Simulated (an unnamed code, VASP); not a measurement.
# MoS2: VASP beside the unnamed code, part 2 of 2

Aim: how closely do two programs agree when they are given the same cell, functional and k mesh? The cell is taken from a series of runs on this material, whose earlier steps may have relaxed, scaled, displaced or heated it; both programs get it as it stands.

VASP 6.6.1 and the unnamed code.

So far: The starting structure; VASP: G0W0 gap, PBE0 form with 50 % exact exchange.

### 3. The unnamed code: G0W0 gap, PBE0 form with 50 % exact exchange

Level of this step: the unnamed code beside VASP: G0W0 on Kohn-Sham DFT, plane waves, PBE0 form with 50 % exact exchange (unnamed code).

The unnamed code runs on its default PAW (the set named soft_2) files.

The same cell, functional and mesh now go to the unnamed code, which takes its cutoff from its data sets.

Contents of input.yaml:

```yaml
crystal:
  lattice:
    - [3.169, 0.0, 0.0]
    - [-1.5845, 2.7444345046, 0.0]
    - [0.0, 0.0, 12.324]
  atoms:
    - { symbol: Mo, position: [0.3333333333, 0.6666666667, 0.25] }
    - { symbol: Mo, position: [0.6666666667, 0.3333333333, 0.75] }
    - { symbol: S, position: [0.3333333333, 0.6666666667, 0.623] }
    - { symbol: S, position: [0.6666666667, 0.3333333333, 0.123] }
    - { symbol: S, position: [0.3333333333, 0.6666666667, 0.877] }
    - { symbol: S, position: [0.6666666667, 0.3333333333, 0.377] }
kpoints:
  mp_grid: { grid: [6, 6, 2] }
hamiltonian:
  xc: { exchange: pbe, correlation: pbe, exx: { coeff: 0.5 } }
scf:
  occupations: { method: fixed }
gw:
  n_empty_bands: 447
  ecut_chi: 150.0
  qp_bands: [v2, c2]
  qp_kpoints: band_edges
  screening: { model: contour_deformation }
```

Launch:

```
dft run input.yaml --threads 3 --pin off --max-ram 92160MiB --backend cuda --devices 1 --max-vram 13GiB --events-out ev --progress --plain --runs-dir out
```

Numbers of over 12 decimals in the logs are rounded to 6 here.

What it wrote:

```text
GPUs: using 1 of 1 available (devices: 1).
Engine: dft, x86_64-unknown-linux-gnu
Pseudopotentials: kind: paw
Pseudopotential: Mo, paw, valence charge 14, recommended cutoff 420 eV (normal), Mo.paw
Pseudopotential: S, paw, valence charge 6, recommended cutoff 420 eV (normal), S.paw
Functional definition: unnamed
  parameter a_1 = 0.5
  exchange = (1 - a_1)*pbe_x + a_1*exact_x
  correlation = pbe_c
davidson cushion auto → on  (no smearing: the cushion is to keep the highest requested band from converging to the state above it; pin scf.eigensolver.cushion to override)
device memory: the entry about to start is reckoned to put 1.1 GiB on a device that reports 51.2 GiB free (of which the cap on the GPU budget leaves the run 13.0 GiB)
GPU FFT provider: cuFFT
GPU libraries: cuBLAS 13.8.2, cuFFT 12.4.0, cuSOLVER 12.3.4
Crystal: 6 atoms, lattice volume = 107.183 Å³
Basis set: ecut = 420 eV, 2081 PW (Γ)
Bands: 32, of which v1, the nominal top of the filled ones, is band 26 counted from 1 (25 counted from 0)
Symmetry: 24 space group operations
Space group: P63/mmc (ITA 194), of the structure as read, at distance tolerance 4.8e-5 Å
k-points: 14 of 72
Non-local potential: Mo, projectors of the file, l = 0: 3, l = 1: 2, l = 2: 2, l = 3: 1
Non-local potential: S, projectors of the file, l = 0: 2, l = 1: 2, l = 2: 2
PAW form: soft (Blöchl's): semilocal exchange-correlation on the pseudo side does not see the compensation charge
PAW frozen core: Mo, regenerated for the run's functional, and the local potential with it (the file was generated under x = pbe(κ = 0.804, μ = 0.219515), c = pbe(β = 0.066725))
PAW frozen core: S, regenerated for the run's functional, and the local potential with it (the file was generated under x = pbe(κ = 0.804, μ = 0.219515), c = pbe(β = 0.066725))
PAW one-centre angular grid: Mo, 590 points (default); XC on 64 Gauss nodes
PAW one-centre angular grid: S, 110 points (default); XC on 64 Gauss nodes
Initial density: superposition of atomic densities (neutral atoms: chi_scale 0, normalization atom), corrected by the library's trained network
Initial wavefunctions: pseudopotential atomic-orbital guess
GPU buffer pool allocated for 51840 grid points (all kernels)
GPU transforms: local potential and band sums: pruned to the plane-wave sphere, on 24×24×90
Functional: x = pbe(κ = 0.804, μ = 0.219515), c = pbe(β = 0.066725), warm-up for x = 0.5 pbe(κ = 0.804, μ = 0.219515) + 0.5 exact, c = pbe(β = 0.066725)
SCF iter   1: F=—  HF=-13525.519936 eV  |F-HF|=—  |Δ(HF+E_count)|=         —  Δρ=5.74e-3  dr2=1.02e-2  ethr=1.77e-3  ⟨swp⟩=5.7  Hψ=1935  notcnv=0
preconditioner: auto → none  [insulator: Δε(μ)=0.883 eV  Ē_g=7.762 eV  n_scr=26 (ndim 8)  ℏωp=21.5 eV  f_vac=0.016]
SCF iter   2: F=—  HF=-13525.530907 eV  |F-HF|=—  |Δ(HF+E_count)|=   1.10e-2  Δρ=3.36e-3  dr2=1.31e-2  ethr=1.97e-5  ⟨swp⟩=4.1  Hψ=1453  notcnv=0
SCF iter   3: F=—  HF=-13525.534533 eV  |F-HF|=—  |Δ(HF+E_count)|=   3.63e-3  Δρ=3.15e-3  dr2=2.26e-2  ethr=1.97e-5  ⟨swp⟩=3.9  Hψ=1236  notcnv=0
SCF iter   4: F=—  HF=-13525.531993 eV  |F-HF|=—  |Δ(HF+E_count)|=   2.54e-3  Δρ=1.71e-3  dr2=1.25e-3  ethr=1.97e-5  ⟨swp⟩=3.0  Hψ=1082  notcnv=0
iter 5 solved again at ethr=2.64e-8 eV; its pass at ethr=2.41e-6 eV (dr2=1.37e-5 eV) is discarded
SCF iter   5: F=-13525.533328 eV  HF=-13525.533334 eV  |F-HF|=5.79e-6  |Δ(HF+E_count)|=   1.34e-3  Δρ=1.15e-4  dr2=1.49e-5  ethr=2.64e-8  ⟨swp⟩=3.8  Hψ=2403  notcnv=0  defer=1
SCF 1 stopped early in 5 iterations: F = -13525.533328 eV  dr2 = 1.49e-5
  greatest PAW one-centre occupation: 0.998 electrons in one spin orbital (limit 2), on the Mo atom at site 1 (counted from 0), in its partial waves of l = 0
device memory: the entry about to start is reckoned to put 1.4 GiB (of the 1.5 GiB reckoned in all, the device holds 0.1 GiB already) on a device that reports 48.9 GiB free (of which the cap on the GPU budget leaves the run 12.9 GiB)
GPU FFT provider: cuFFT
GPU libraries: cuBLAS 13.8.2, cuFFT 12.4.0, cuSOLVER 12.3.4
Initial density: handed on by an earlier stage of this run
Initial wavefunctions: those handed on with the density
GPU buffer pool allocated for 51840 grid points (all kernels)
GPU transforms: local potential and band sums: pruned to the plane-wave sphere, on 24×24×90
Functional: x = 0.5 pbe(κ = 0.804, μ = 0.219515) + 0.5 exact, c = pbe(β = 0.066725)
Exchange kernel: α = 0.5000, full range, Wigner–Seitz truncation, v(0) = 13288.1006 eV·Å³, q-mesh 6×6×2, nearest image of the exchange supercell L = 19.01 Å, pair-density grid 15×15×60, without the augmentation charges, whose exchange is taken in its separable form by FFT convolution over the k-point mesh (sized by the pseudopotential files, 20×20×90 at the most), smooth part of the exact exchange by density-matrix convolution in up to 3.02 GiB of GPU memory as planned if the GPU has room (build and FFT work areas not counted)
[...]
Frozen-core exchange: fock
SCF iter   1: F=—  HF=-13537.839571 eV  |F-HF|=—  |Δ(HF+E_count)|=         —  Δρ=1.59e-5  dr2=9.72e-8  ethr=1.15e-8  ⟨swp⟩=3.1  Hψ=1159  notcnv=0
preconditioner: auto → none  [insulator: Δε(μ)=3.348 eV  Ē_g=12.029 eV  n_scr=26 (ndim 8)  ℏωp=21.5 eV  f_vac=0.015]
[...]
Exchange-term sweep: 11 of 14 (spin, k) points
Exchange-term sweep: 12 of 14 (spin, k) points
Exchange-term sweep: 13 of 14 (spin, k) points
Exchange-term sweep: 14 of 14 (spin, k) points
G₀W₀ screening: q 1/14
[... further progress lines ...]
hybrid SCF converged: 3 outer / 18 inner (+5 warm-up), last move |dexx| = 1.86e-7 eV, tail = 1.07e-7 eV
Stability not checked: this state was not tested for a lower state beside it, because the functional holds exact exchange (a hybrid, or Hartree-Fock), whose exchange loop this test does not read (fock_operator; see scf.lower_state_search)
Free energy (F): -13537.839571 eV
Frozen-core exchange: fock
Harris-Foulkes:  -13537.839571 eV  (|F-HF|=3.54e-8)
Internal energy: -13537.839571 eV  (E = F + TS)
E sigma→0 (E₀):  -13537.839571 eV
Fermi energy:    9.406146 eV
--- Per-component energies (eV) ---
  E_band       = -537.278040
  E_kinetic    = 1302.764730
  E_local      = -3885.818201  (includes V_loc(G=0)·N_el)
  E_nonlocal   = 389.329453
  E_hartree    = 1486.834716
  E_xc         = -411.012689
  E_vxc        = -441.834275  (∫ρ·V_xc dr)
  E_exx        = -300.095471  (= α·E_x^exact, valence–valence)
  E_paw        = -8856.230548  (= ΣΔE_a)
  E_vpaw       = -275.205403  (= ΣTr[D̂ρ^β])
  E_aug_tail   = 0.000084  (compensation charges beyond the density's cutoff)
  E_ewald      = -3261.216446
  E_core_change = -2.395198  (= ΣΔE_core)
  E_smearing   = -0.000000  (= −TS)
  E_closure    = -0.000000  (closes the sum)
  Σ components = -13537.839571   (vs F -13537.839571, Δ=0.00e0)
--- Band table (eV; the first three rows and the last of 14) ---
  k-point 0: bands = [... 22 lower, 6.8859, 7.7075, 7.9906, 9.4061, 14.4554, 14.4554, 14.4952]
  k-point 1: bands = [... 22 lower, 6.8542, 6.8542, 9.0398, 9.0398, 14.4568, 14.4568, 14.4568]
  k-point 2: bands = [... 22 lower, 6.7841, 7.7597, 7.9157, 8.4768, 13.6391, 14.0463, 14.2203]
  k-point 13: bands = [... 22 lower, 5.6477, 5.6477, 8.7848, 8.7848, 12.7556, 12.7556, 14.7399]
  guard bands above this table: 3 of the run's 32 bands. The solve was not asked for them (output.publish_guard_bands: true or output.eigenvalues: true publishes all)
--- G₀W₀: contour deformation, 6 samples at zero and on the imaginary axis and 1 off it, 72 q-points, 447 empty bands' worth ---
  eigenvalues of the whole cell's RPA ε∞ on this k-mesh (on a slab, of 1 + 4πα/V) = 3.9643, 7.8603, 7.8603; static W/v taken at q = 0 is 0.135881
  bands read: the sum over 473 bands ends inside a degenerate multiplet in 7 slots, whose members it reads at an even weight; the widest, k=1: bands 473 to 474 (counted from 1) at 1/2 each
  gw.qp_kpoints: band_edges: 11 of 14 stored k-points solved, in 1 pass; an edge of the gap read off the rows below is read off those points alone
    valence top: of the k-points left out ik 6 came nearest to being solved in a further pass, in band 26 (counted from 1, as in the quasiparticle table): it holds the edge there only if its correction is more favourable than any solved in that band by at least 1.412 eV; those differ by 0.285 eV
    conduction bottom: of the k-points left out ik 5 came nearest to being solved in a further pass, in band 27 (counted from 1, as in the quasiparticle table): it holds the edge there only if its correction is more favourable than any solved in that band by at least 0.751 eV; those differ by 0.296 eV
    ik  band        ε_KS         Σx   Σc(E_QP)       V_xc       Z   E_QP_lin       E_QP  E_QP is
     0    25      7.9906   -18.8139     0.8730   -18.9535  0.8091     8.9971     9.0032  root
     0    26      9.4061   -19.8608     0.5516   -20.1650  0.8132    10.2587    10.2619  root
     0    27     14.4554   -13.3765    -4.0820   -16.6705  0.8127    13.6717    13.6675  root
     0    28     14.4554   -13.3765    -4.0820   -16.6705  0.8127    13.6717    13.6675  root
     1    25      9.0398   -19.5557     0.7289   -19.7254  0.8137     9.9345     9.9383  root
     1    26      9.0398   -19.5557     0.7289   -19.7254  0.8137     9.9345     9.9383  root
     1    27     14.4568   -13.3387    -4.0628   -16.6116  0.8125    13.6711    13.6668  root
     1    28     14.4568   -13.3387    -4.0628   -16.6116  0.8125    13.6711    13.6668  root
     2    25      7.9157   -19.2256     0.9224   -19.3415  0.8079     8.9476     8.9540  root
     2    26      8.4768   -19.5105     0.7925   -19.6703  0.8112     9.4244     9.4291  root
     2    27     13.6391   -13.0598    -3.8192   -16.1092  0.8137    12.8732    12.8693  root
     2    28     14.0463   -13.6989    -3.8544   -16.7951  0.8083    13.2920    13.2880  root
     3    25      8.3712   -19.4748     0.8895   -19.5571  0.8112     9.3379     9.3430  root
     3    26      8.3712   -19.4748     0.8895   -19.5571  0.8112     9.3379     9.3430  root
     3    27     13.8982   -13.3402    -3.9119   -16.4713  0.8118    13.1215    13.1173  root
     3    28     13.8982   -13.3402    -3.9119   -16.4713  0.8118    13.1215    13.1173  root
     4    25      7.1906   -18.5710     1.0464   -18.6055  0.8078     8.2636     8.2714  root
     4    26      7.4604   -18.9436     1.0121   -19.0084  0.8084     8.5299     8.5373  root
     4    27     13.4785   -13.6748    -3.9253   -16.8497  0.8104    12.7318    12.7280  root
     4    28     13.6274   -14.8173    -4.0617   -18.1433  0.8049    12.8956    12.8918  root
     8    25      7.5699   -19.5890     0.9792   -19.6761  0.8062     8.6291     8.6362  root
     8    26      7.5831   -19.6305     0.9658   -19.7484  0.8052     8.6594     8.6668  root
     8    27     12.8578   -12.8404    -3.6502   -15.8069  0.8192    12.1768    12.1741  root
     8    28     13.8023   -13.9981    -4.0266   -17.2578  0.8076    13.0395    13.0354  root
[...]
12    25      8.6931   -18.7315     0.2528   -19.2912  0.8148     9.5029     9.5057  root
    12    26      8.8917   -19.1089     0.2124   -19.6951  0.8144     9.6877     9.6903  root
    12    27     12.7544   -15.8518    -3.5239   -18.8816  0.8093    12.2617    12.2603  root
    12    28     12.7544   -15.8518    -3.5239   -18.8816  0.8093    12.2617    12.2603  root
    13    25      8.7848   -18.8936     0.2317   -19.4670  0.8147     9.5873     9.5900  root
    13    26      8.7848   -18.8936     0.2317   -19.4670  0.8147     9.5873     9.5900  root
    13    27     12.7556   -15.8477    -3.5237   -18.8772  0.8093    12.2627    12.2614  root
    13    28     12.7556   -15.8477    -3.5237   -18.8772  0.8093    12.2627    12.2614  root
```

The job ended after 58 s (1 × NVIDIA H100 80GB HBM3 (shared by up to 6 runs) with 3 threads of AMD EPYC 7R13 (Zen 3), shared host; peak memory 2.1 GiB).

In the SCF lines HF is the Harris–Foulkes energy and dr2 the Hartree energy of the density residual, in eV; the loop may stop once dr2 is under the threshold and the program's other checks hold. Hψ counts applications of the Hamiltonian.

### 4. Differences

Known differences besides the potentials themselves: exact exchange at q = 0 is treated differently, which shows on coarse meshes; VASP keeps PBE cores, the unnamed code makes them for the functional; fixed occupations in the unnamed code, narrow Gaussian smearing in VASP; the cutoff is 420 eV in the unnamed code and 370 eV in VASP; the unnamed code integrates over frequency by contour deformation, VASP on a grid of NOMEGA points; the unnamed code's G0W0 levels solve the quasiparticle equation, VASP's are linearised. Total energies have different zeros and are not compared.

Compared:

```
                   quantity  unnamed  VASP  difference
  G0W0 gap on the mesh (eV)    1.91  1.67       +0.25
Kohn-Sham gap under it (eV)    3.35  2.13       +1.21
```

### 5. Outcome

```
difference in G0W0 gap on the mesh (G0W0 gap, PBE0 form with 50 % exact exchange) : 0.25 eV
```

**Reading.** The difference in G0W0 gap on the mesh is 0.25 eV (G0W0 gap, PBE0 form with 50 % exact exchange). What causes the difference of the G0W0 gap, PBE0 form with 50 % exact exchange pair stays open here. How closely two codes agree says nothing of how well the functional describes the real material.

### Correction: the share of exact exchange, and the frequency grid

This part doesn't show the input or log of the run discussed here.

The two programs did not start from the same functional. The comparison was meant to have 50 % exact exchange, as the headings say and as the unnamed code was given, but the INCAR of VASP's G0W0 run has AEXX = 0.25. That is a valid input, so VASP had no reason to object, and the first comparison says nothing about the programs. The ground state, the empty bands and the GW step all have to be run again with the right share.

The frequency grid is coarse too. With NOMEGA = 64 and the range left to VASP, the grid reaches 244 eV, and near 10 eV its points lie 0.87 eV apart. Unless CSHIFT is set, fewer frequencies also mean a wider broadening of the response, and a wide broadening shifts the quasiparticle levels.

The rerun takes more frequencies, sets the end of the grid's dense part (OMEGAMAX), and fixes CSHIFT so that grid and broadening can be tested one at a time. After a fresh ground state and empty bands, the GW step runs with these changes:

```diff
-AEXX = 0.25
+AEXX = 0.5
-NOMEGA = 64
+NOMEGA = 384
+MAXMEM = 1400
+OMEGAMAX = 30
+CSHIFT = 0.2
```

MAXMEM only caps each rank's memory. Started by `mpirun -np 32 vasp_std`, it gives these band edges in OUTCAR:

```text
 k-point   1 :       0.0000    0.0000    0.0000
  band No.  KS-energies  QP-energies   sigma(KS)   V_xc(KS)     V^pw_x(r,r')   Z            occupation Imag(sigma)
    ...
     26       5.9332       6.7879     -16.3301     -17.3793     -17.0419       0.8146       2.0000       0.0058
    ...
 k-point   5 :       0.1667    0.1667    0.0000
  band No.  KS-energies  QP-energies   sigma(KS)   V_xc(KS)     V^pw_x(r,r')   Z            occupation Imag(sigma)
    ...
     27       9.4255       8.7518     -14.2001     -13.3778     -10.4250       0.8193       0.0000      -0.0353
```

All runs of the test:

| run | NOMEGA | OMEGAMAX (eV) | CSHIFT (eV) | spacing near 10 eV (eV) | gap (eV) |
| --- | --- | --- | --- | --- | --- |
| first run | 64 | default | default | 0.87 | 1.666 |
| with AEXX mended | 64 | default | default | 1.37 | 2.008 |
| test | 192 | 30 | 0.4 | 0.30 | 1.972 |
| test | 192 | 30 | 0.2 | 0.30 | 1.963 |
| rerun | 384 | 30 | 0.2 | 0.15 | 1.964 |

Doubling the grid from 192 to 384 points moves the gap by 1 meV. Halving the broadening from 0.4 to 0.2 eV moves it by 9 meV. So the frequency integration is now good to about 0.02 eV. The first run was on 8 MPI ranks of Intel Xeon 6975P-C (Granite Rapids), shared host. The new runs used another build of VASP 6.6.1, on 32 MPI ranks of AMD EPYC (Zen 3) in a virtual machine, shared host.

The quasiparticle gap on this mesh is 1.96 eV, not 1.67 eV: the first set-up put it 0.30 eV (15 %) too low. Convergence in the bands, the response cutoff and the k mesh is a separate matter, which this test doesn't settle.

Beside the unnamed code, whose run is unchanged:

| quantity (eV) | unnamed code | VASP, first | VASP, rerun | difference, first | difference, rerun |
| --- | --- | --- | --- | --- | --- |
| G0W0 gap | 1.91 | 1.67 | 1.96 | +0.25 | -0.05 |
| starting gap | 3.35 | 2.13 | 3.41 | +1.21 | -0.06 |

The two programs' G0W0 gaps were 0.25 eV apart, and now are 0.05 eV apart. Most of the first difference came from VASP's set-up.

[Lines on the potential files, build, host, timing and source positions are cut from VASP's logs without a mark.]

[Logs are printed without paths, hosts, clocks, repeated set-up lines and the standing remarks that a program may print on its own settings, such as how far it seeks lower states.]

[Hosts, paths, dates, database ids (printed as entryN), source tags and the programs' standing remarks are cut or masked in the printed files.]

[VASP runs that did not converge can be left out without a line of their own.]
